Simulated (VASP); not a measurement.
# Mesh, vacuum, cutoff and functional for Rh(100), part 3 of 6

Wanted: the error that each setting leaves in the work function or ionisation potential of Rh(100).

VASP 6.6.1, plane waves and PAW; the level of theory is named at each step.

So far, highest filled level below the vacuum (eV): step 2 (the base run) 5.16; step 3 (another mesh, mesh points along a 3, k-mesh 3×3×1) 4.93.

## (7) Another vacuum, vacuum width 5

Level of this step: PBEsol; plane waves and PAW (Rh) (VASP).

Too little vacuum lets the faces of neighbouring images overlap, and too much only costs plane waves.

File INCAR:

```
SYSTEM = Rh
PREC = Normal
ENCUT = 350
EDIFF = 1E-06
NELM = 120
ISMEAR = 1
SIGMA = 0.1
LREAL = .FALSE.
ALGO = Normal
GGA = PS
NBANDS = 39
LORBIT = 11
LWAVE = .FALSE.
LCHARG = .FALSE.
KPAR = 4
IDIPOL = 3
LDIPOL = .TRUE.
DIPOL = 0.5 0.5 0.5
LVHAR = .TRUE.
LVACPOTAV = .TRUE.
```

File POSCAR:

```
Rh
1.0
    2.6870057685      0.0000000000      0.0000000000
    0.0000000000      2.6870057685      0.0000000000
    0.0000000000      0.0000000000     16.4000000000
Rh
7
Direct
    0.0000000000      0.0000000000      0.1524390244
    0.5000000000      0.5000000000      0.2682926829
    0.0000000000      0.0000000000      0.3841463415
    0.5000000000      0.5000000000      0.5000000000
    0.0000000000      0.0000000000      0.6158536585
    0.5000000000      0.5000000000      0.7317073171
    0.0000000000      0.0000000000      0.8475609756
```

File KPOINTS:

```
Automatic mesh
0
Gamma
9 9 1
0 0 0
```

Potentials, in the order of the species: Rh (PBE family, release 64).

Run with:

```
mpirun -np 4 vasp_std
```

The log of the run:

```text
[... set-up lines as in an earlier step ...]
 entering main loop
       N       E                     dE             d eps       ncg     rms          rms(c)
DAV:   1     0.310866921394E+03    0.31087E+03   -0.24101E+04  1170   0.112E+03
DAV:   2    -0.430735334622E+02   -0.35394E+03   -0.33226E+03  1276   0.283E+02
DAV:   3    -0.582592319991E+02   -0.15186E+02   -0.14429E+02  1654   0.544E+01
DAV:   4    -0.586871223603E+02   -0.42789E+00   -0.41752E+00  1350   0.837E+00
DAV:   5    -0.587018384019E+02   -0.14716E-01   -0.14667E-01  1473   0.156E+00    0.275E+01
DAV:   6    -0.552647180224E+02    0.34371E+01   -0.13654E+01  1389   0.214E+01    0.116E+01
DAV:   7    -0.883032741925E+02   -0.33039E+02   -0.11095E+02  1670   0.834E+01    0.484E+01
DAV:   8    -0.589056879427E+02    0.29398E+02   -0.40159E+01  1586   0.317E+01    0.213E+01
DAV:   9    -0.555217597609E+02    0.33839E+01   -0.12784E+01  1487   0.200E+01    0.125E+01
DAV:  10    -0.547062157399E+02    0.81554E+00   -0.11123E+01  1540   0.158E+01    0.581E+00
DAV:  11    -0.545369404100E+02    0.16928E+00   -0.59462E-01  1410   0.549E+00    0.379E+00
DAV:  12    -0.544016916766E+02    0.13525E+00   -0.48830E-01  1579   0.446E+00    0.824E-01
DAV:  13    -0.543993555994E+02    0.23361E-02   -0.18828E-02  1250   0.791E-01    0.594E-01
DAV:  14    -0.544028575053E+02   -0.35019E-02   -0.43232E-03  1644   0.432E-01    0.815E-01
DAV:  15    -0.543971494485E+02    0.57081E-02   -0.10618E-02  1537   0.699E-01    0.146E-01
DAV:  16    -0.543970315497E+02    0.11790E-03   -0.32323E-04  1456   0.100E-01    0.100E-01
DAV:  17    -0.543969436686E+02    0.87881E-04   -0.23709E-04  1625   0.897E-02    0.134E-02
DAV:  18    -0.543969504815E+02   -0.68129E-05   -0.16071E-05  1281   0.276E-02    0.189E-02
DAV:  19    -0.543969489174E+02    0.15641E-05   -0.97044E-06  1132   0.207E-02    0.439E-03
DAV:  20    -0.543969489937E+02   -0.76314E-07   -0.15394E-06   863   0.668E-03
 -----------------------------------------------------------------------------
|                                                                             |
|           W    W    AA    RRRRR   N    N  II  N    N   GGGG   !!!           |
|           W    W   A  A   R    R  NN   N  II  NN   N  G    G  !!!           |
|           W    W  A    A  R    R  N N  N  II  N N  N  G       !!!           |
|           W WW W  AAAAAA  RRRRR   N  N N  II  N  N N  G  GGG   !            |
|           WW  WW  A    A  R   R   N   NN  II  N   NN  G    G                |
|           W    W  A    A  R    R  N    N  II  N    N   GGGG   !!!           |
|                                                                             |
|     The minimum charge density times volume of the cell along the axis      |
|     of the dipole correction is larger 1E-1, which could mean that your     |
|     workfunction is not accurate as there is no field free region in        |
|     your cell. Please consider either increasing the size of your cell      |
|     along the dipole correction (vacuum dimension) or perhaps               |
|     increasing the precision of your calculation.                           |
|                                                                             |
 -----------------------------------------------------------------------------

 [... a notice as in an earlier step ...]

   1 F= -.54396949E+02 E0= -.54394275E+02  d E =-.802261E-02
 -----------------------------------------------------------------------------
|                                                                             |
|           W    W    AA    RRRRR   N    N  II  N    N   GGGG   !!!           |
|           W    W   A  A   R    R  NN   N  II  NN   N  G    G  !!!           |
|           W    W  A    A  R    R  N N  N  II  N N  N  G       !!!           |
|           W WW W  AAAAAA  RRRRR   N  N N  II  N  N N  G  GGG   !            |
|           WW  WW  A    A  R   R   N   NN  II  N   NN  G    G                |
|           W    W  A    A  R    R  N    N  II  N    N   GGGG   !!!           |
|                                                                             |
|     The minimum charge density times volume of the cell along the axis      |
|     of the dipole correction is larger 1E-1, which could mean that your     |
|     workfunction is not accurate as there is no field free region in        |
|     your cell. Please consider either increasing the size of your cell      |
|     along the dipole correction (vacuum dimension) or perhaps               |
|     increasing the precision of your calculation.                           |
|                                                                             |
 -----------------------------------------------------------------------------

 [... a notice as in an earlier step ...]
```

The job ended after 6.8 s (4 MPI ranks of Intel Xeon Platinum 8488C (Sapphire Rapids), shared host; peak memory 0.63 GiB).

OUTCAR, selected parts (step 7):

```text
   ENCUT  =  350.0 eV  25.72 Ry    5.07 a.u.   4.10  4.10 25.02*2*pi/ulx,y,z

   NELECT =      63.0000    total number of electrons

 E-fermi :   8.4184

 k-point     1 :       0.0000    0.0000    0.0000
  band No.  band energies     occupation
    ...
     29       7.7295      2.00000
     30       8.0489      2.00000
     31       8.1810      2.00400
     32       8.1810      2.00400
     33       8.4025      1.26500
     34       8.7476     -0.00003
     35       8.8829     -0.00000
     36       8.8829     -0.00000
     37       8.9984     -0.00000
     38       9.0483     -0.00000
    ...

  Total       -7.1459459     -7.1459459     -6.4695864      0.0000000     -0.0000000      0.0000000
  in kB      -96.6917145    -96.6917145    -87.5399009      0.0000000     -0.0000000      0.0000000
  external PRESSURE =     -93.6411099 kB  Pullay stress =       0.0000000 kB

 POSITION                                       TOTAL-FORCE (eV/Angst)
 -----------------------------------------------------------------------------------
      0.00000      0.00000      2.50000         0.000000     -0.000000      0.790703
      1.34350      1.34350      4.40000         0.000000      0.000000     -0.542759
      0.00000      0.00000      6.30000        -0.000000      0.000000     -0.091353
      1.34350      1.34350      8.20000        -0.000000      0.000000      0.000000
      0.00000      0.00000     10.10000         0.000000      0.000000      0.091353
      1.34350      1.34350     12.00000        -0.000000      0.000000      0.542759
      0.00000      0.00000     13.90000        -0.000000      0.000000     -0.790703
 -----------------------------------------------------------------------------------
    total drift:                                0.000000      0.000000     -0.000000

  FREE ENERGIE OF THE ION-ELECTRON SYSTEM (eV)
  ---------------------------------------------------
  free  energy   TOTEN  =       -54.3969489937 eV

  energy  without entropy=      -54.3889263830  energy(sigma->0) =      -54.39427479

[... 4 parts as in an earlier step ...]

[... 13 further parts left out ...]
```

Numbers from this step:

- electronic cycles: 20
- free energy (TOTEN): -54.3969 eV
- energy at zero smearing: -54.3943 eV
- Fermi energy: 8.418 eV

Force by atom:

```
atom  x (eV/Å)  y (eV/Å)  z (eV/Å)   size
 Rh1     0.000     0.000     0.791  0.791
 Rh2     0.000     0.000    -0.543  0.543
 Rh3     0.000     0.000    -0.091  0.091
 Rh4     0.000     0.000     0.000  0.000
 Rh5     0.000     0.000     0.091  0.091
 Rh6     0.000     0.000     0.543  0.543
 Rh7     0.000     0.000    -0.791  0.791
```

The program found no flat vacuum in this gap and printed no vacuum level, so no level below the vacuum can be given.

## (8) Another vacuum, vacuum width 8

INCAR is that of step 7.

File POSCAR:

```
Rh
1.0
    2.6870057685      0.0000000000      0.0000000000
    0.0000000000      2.6870057685      0.0000000000
    0.0000000000      0.0000000000     19.4000000000
Rh
7
Direct
    0.0000000000      0.0000000000      0.2061855670
    0.5000000000      0.5000000000      0.3041237113
    0.0000000000      0.0000000000      0.4020618557
    0.5000000000      0.5000000000      0.5000000000
    0.0000000000      0.0000000000      0.5979381443
    0.5000000000      0.5000000000      0.6958762887
    0.0000000000      0.0000000000      0.7938144330
```

KPOINTS is that of step 7.

Run with:

```
mpirun -np 4 vasp_std
```

The log of the run:

```text
[... set-up lines as in an earlier step ...]
 entering main loop
       N       E                     dE             d eps       ncg     rms          rms(c)
DAV:   1     0.318467207624E+03    0.31847E+03   -0.24250E+04  1178   0.110E+03
DAV:   2    -0.421821674807E+02   -0.36065E+03   -0.33789E+03  1296   0.279E+02
DAV:   3    -0.580852768156E+02   -0.15903E+02   -0.14931E+02  1671   0.540E+01
DAV:   4    -0.586491648339E+02   -0.56389E+00   -0.54768E+00  1402   0.926E+00
[...]
DAV:  20    -0.543617566909E+02    0.14554E-04   -0.19487E-05  1279   0.269E-02    0.240E-02
DAV:  21    -0.543617508760E+02    0.58149E-05   -0.11647E-05  1080   0.211E-02    0.464E-03
DAV:  22    -0.543617510695E+02   -0.19352E-06   -0.63599E-07   606   0.494E-03
 [... a notice as in an earlier step ...]

   1 F= -.54361751E+02 E0= -.54359231E+02  d E =-.755943E-02
 [... a notice as in an earlier step ...]
```

It took 8.4 s on 4 MPI ranks; peak memory 0.59 GiB; 28 s of CPU time.

From OUTCAR (step 8):

```text
  Total       -7.2180297     -7.2180297     -5.9836657      0.0000000      0.0000000      0.0000000
  in kB      -82.5639224    -82.5639224    -68.4445664      0.0000000      0.0000000      0.0000000
  external PRESSURE =     -77.8574704 kB  Pullay stress =       0.0000000 kB

 POSITION                                       TOTAL-FORCE (eV/Angst)
 -----------------------------------------------------------------------------------
      0.00000      0.00000      4.00000         0.000000      0.000000      0.876402
      1.34350      1.34350      5.90000         0.000000      0.000000     -0.538563
      0.00000      0.00000      7.80000         0.000000     -0.000000     -0.084120
      1.34350      1.34350      9.70000         0.000000      0.000000      0.000000
      0.00000      0.00000     11.60000         0.000000     -0.000000      0.084120
      1.34350      1.34350     13.50000         0.000000      0.000000      0.538563
      0.00000      0.00000     15.40000         0.000000      0.000000     -0.876402
 -----------------------------------------------------------------------------------
    total drift:                                0.000000      0.000000     -0.000000

  FREE ENERGIE OF THE ION-ELECTRON SYSTEM (eV)
  ---------------------------------------------------
  free  energy   TOTEN  =       -54.3617510695 eV

  energy  without entropy=      -54.3541916408  energy(sigma->0) =      -54.35923126

[... 1 part as in an earlier step ...]

[... 2 further parts left out ...]
[key lines of the parts left out:]
E-fermi :   6.3376
```

The program found no flat vacuum in this gap and printed no vacuum level, so no level below the vacuum can be given.

## (9) Another vacuum, vacuum width 24

INCAR is that of step 8.

File POSCAR:

```
Rh
1.0
    2.6870057685      0.0000000000      0.0000000000
    0.0000000000      2.6870057685      0.0000000000
    0.0000000000      0.0000000000     35.4000000000
Rh
7
Direct
    0.0000000000      0.0000000000      0.3389830508
    0.5000000000      0.5000000000      0.3926553672
    0.0000000000      0.0000000000      0.4463276836
    0.5000000000      0.5000000000      0.5000000000
    0.0000000000      0.0000000000      0.5536723164
    0.5000000000      0.5000000000      0.6073446328
    0.0000000000      0.0000000000      0.6610169492
```

KPOINTS is that of step 8.

Run with:

```
mpirun -np 4 vasp_std
```

The log of the run:

```text
[... set-up lines as in an earlier step ...]
 entering main loop
       N       E                     dE             d eps       ncg     rms          rms(c)
DAV:   1     0.328045271406E+03    0.32805E+03   -0.23097E+04  1170   0.101E+03
DAV:   2    -0.405073954690E+02   -0.36855E+03   -0.34633E+03  1422   0.259E+02
DAV:   3    -0.578708744316E+02   -0.17363E+02   -0.15986E+02  1474   0.538E+01
DAV:   4    -0.586218650223E+02   -0.75099E+00   -0.72029E+00  1507   0.106E+01
[...]
DAV:  28    -0.543552759580E+02   -0.40417E-05   -0.14253E-07   620   0.250E-03    0.202E-03
DAV:  29    -0.543552773503E+02   -0.13923E-05   -0.79676E-08   606   0.171E-03    0.820E-04
DAV:  30    -0.543552781311E+02   -0.78083E-06   -0.48170E-08   613   0.124E-03
 [... a notice as in an earlier step ...]

   1 F= -.54355278E+02 E0= -.54352769E+02  d E =-.752859E-02
```

Run time: 18 s. Hardware: 4 MPI ranks; peak memory 0.75 GiB; 65 s of CPU time.

OUTCAR, selected parts (step 9):

```text
  Total       -7.2113514     -7.2113514     -5.9769121      0.0000000     -0.0000000      0.0000000
  in kB      -45.2050322    -45.2050322    -37.4668334      0.0000000     -0.0000000      0.0000000
  external PRESSURE =     -42.6256326 kB  Pullay stress =       0.0000000 kB

 POSITION                                       TOTAL-FORCE (eV/Angst)
 -----------------------------------------------------------------------------------
      0.00000      0.00000     12.00000        -0.000000      0.000000      0.875967
      1.34350      1.34350     13.90000         0.000000     -0.000000     -0.537986
      0.00000      0.00000     15.80000         0.000000      0.000000     -0.083621
      1.34350      1.34350     17.70000         0.000000      0.000000     -0.000000
      0.00000      0.00000     19.60000         0.000000      0.000000      0.083621
      1.34350      1.34350     21.50000        -0.000000      0.000000      0.537986
      0.00000      0.00000     23.40000         0.000000     -0.000000     -0.875967
 -----------------------------------------------------------------------------------
    total drift:                               -0.000000     -0.000000      0.000000

  FREE ENERGIE OF THE ION-ELECTRON SYSTEM (eV)
  ---------------------------------------------------
  free  energy   TOTEN  =       -54.3552781311 eV

  energy  without entropy=      -54.3477495391  energy(sigma->0) =      -54.35276860

[... 1 part as in an earlier step ...]

[... 2 further parts left out ...]
[key lines of the parts left out:]
E-fermi :   1.1372
```

Against the base run its depth below the vacuum changes by +0.00 eV and the energy by +0.2 meV an atom.

## (10) Comparing the runs

Times are for 4 MPI ranks of Intel Xeon Platinum 8488C (Sapphire Rapids), shared host. The runs compared:

```
no.  vacuum width  electronic cycles   time  memory (GiB)
  1             5                 20  6.8 s          0.63
  2             8                 22  8.4 s          0.59
  3            24                 30   18 s          0.75
```

## (11) A lower cutoff, ENCUT 210

A lower cutoff is cheaper, and the test is whether a potential difference survives it better than the total energy.

Edit INCAR of step 9 so:

```diff
@@ -2,3 +2,3 @@
 PREC = Normal
-ENCUT = 350
+ENCUT = 210
 EDIFF = 1E-06
```

File POSCAR:

```
Rh
1.0
    2.6870057685      0.0000000000      0.0000000000
    0.0000000000      2.6870057685      0.0000000000
    0.0000000000      0.0000000000     29.4000000000
Rh
7
Direct
    0.0000000000      0.0000000000      0.3061224490
    0.5000000000      0.5000000000      0.3707482993
    0.0000000000      0.0000000000      0.4353741497
    0.5000000000      0.5000000000      0.5000000000
    0.0000000000      0.0000000000      0.5646258503
    0.5000000000      0.5000000000      0.6292517007
    0.0000000000      0.0000000000      0.6938775510
```

KPOINTS is that of step 9.

Run with:

```
mpirun -np 4 vasp_std
```

The log of the run:

```text
[... set-up lines as in an earlier step ...]
 entering main loop
       N       E                     dE             d eps       ncg     rms          rms(c)
DAV:   1     0.194286440017E+03    0.19429E+03   -0.18589E+04  1429   0.693E+02
DAV:   2    -0.479688879620E+02   -0.24226E+03   -0.22734E+03  1375   0.208E+02
DAV:   3    -0.584411162983E+02   -0.10472E+02   -0.99534E+01  1639   0.388E+01
DAV:   4    -0.587585642002E+02   -0.31745E+00   -0.31166E+00  1609   0.661E+00
[...]
DAV:  23    -0.542677876723E+02   -0.34394E-05   -0.10966E-06   702   0.744E-03    0.270E-03
DAV:  24    -0.542677908910E+02   -0.32188E-05   -0.39496E-07   716   0.216E-03    0.332E-03
DAV:  25    -0.542677915736E+02   -0.68254E-06   -0.35035E-07   629   0.350E-03
 [... a notice as in an earlier step ...]

   1 F= -.54267792E+02 E0= -.54265029E+02  d E =-.828727E-02
 [... a notice as in an earlier step ...]
```

It took 7.6 s on 4 MPI ranks; peak memory 0.61 GiB.

Parts of OUTCAR (step 11):

```text
  Total      -15.0661446    -15.0661446    -13.6972181      0.0000000     -0.0000000      0.0000000
  in kB     -113.7177309   -113.7177309   -103.3852127      0.0000000     -0.0000000      0.0000000
  external PRESSURE =    -110.2735582 kB  Pullay stress =       0.0000000 kB

 POSITION                                       TOTAL-FORCE (eV/Angst)
 -----------------------------------------------------------------------------------
      0.00000      0.00000      9.00000         0.000000     -0.000000      0.932988
      1.34350      1.34350     10.90000         0.000000     -0.000000     -0.517298
      0.00000      0.00000     12.80000         0.000000     -0.000000     -0.084760
      1.34350      1.34350     14.70000         0.000000     -0.000000      0.000000
      0.00000      0.00000     16.60000        -0.000000      0.000000      0.084760
      1.34350      1.34350     18.50000        -0.000000      0.000000      0.517298
      0.00000      0.00000     20.40000         0.000000     -0.000000     -0.932988
 -----------------------------------------------------------------------------------
    total drift:                               -0.000000     -0.000000      0.000000

  FREE ENERGIE OF THE ION-ELECTRON SYSTEM (eV)
  ---------------------------------------------------
  free  energy   TOTEN  =       -54.2677915736 eV

  energy  without entropy=      -54.2595043066  energy(sigma->0) =      -54.26502915

[... 1 part as in an earlier step ...]

[... 2 further parts left out ...]
[key lines of the parts left out:]
E-fermi :   2.3988
```

Numbers from this step:

```
electronic cycles                     : 25
free energy (TOTEN)                   : -54.2678 eV
energy at zero smearing               : -54.2650 eV
Fermi energy                          : 2.399 eV
highest filled level below the vacuum : 5.193 eV
```

Against the base run its depth below the vacuum changes by +0.03 eV and the energy by +12.7 meV an atom. The program printed no vacuum level, so the number is read from the planar average a third of the way across the gap.

[end of part 3 of 6]

[Lines on the potential files, build, host, timing and source positions are cut from VASP's logs without a mark.]

[Logs are printed without paths, hosts, clocks, repeated set-up lines and the standing remarks that a program may print on its own settings, such as how far it seeks lower states.]

[Hosts, paths, dates, database ids (printed as entryN), source tags and the programs' standing remarks are cut or masked in the printed files.]

[Runs that stopped without an error message from VASP are left out.]

[In band tables of VASP the shares of atoms and orbitals are scaled to a sum of 1 inside the atoms' spheres.]
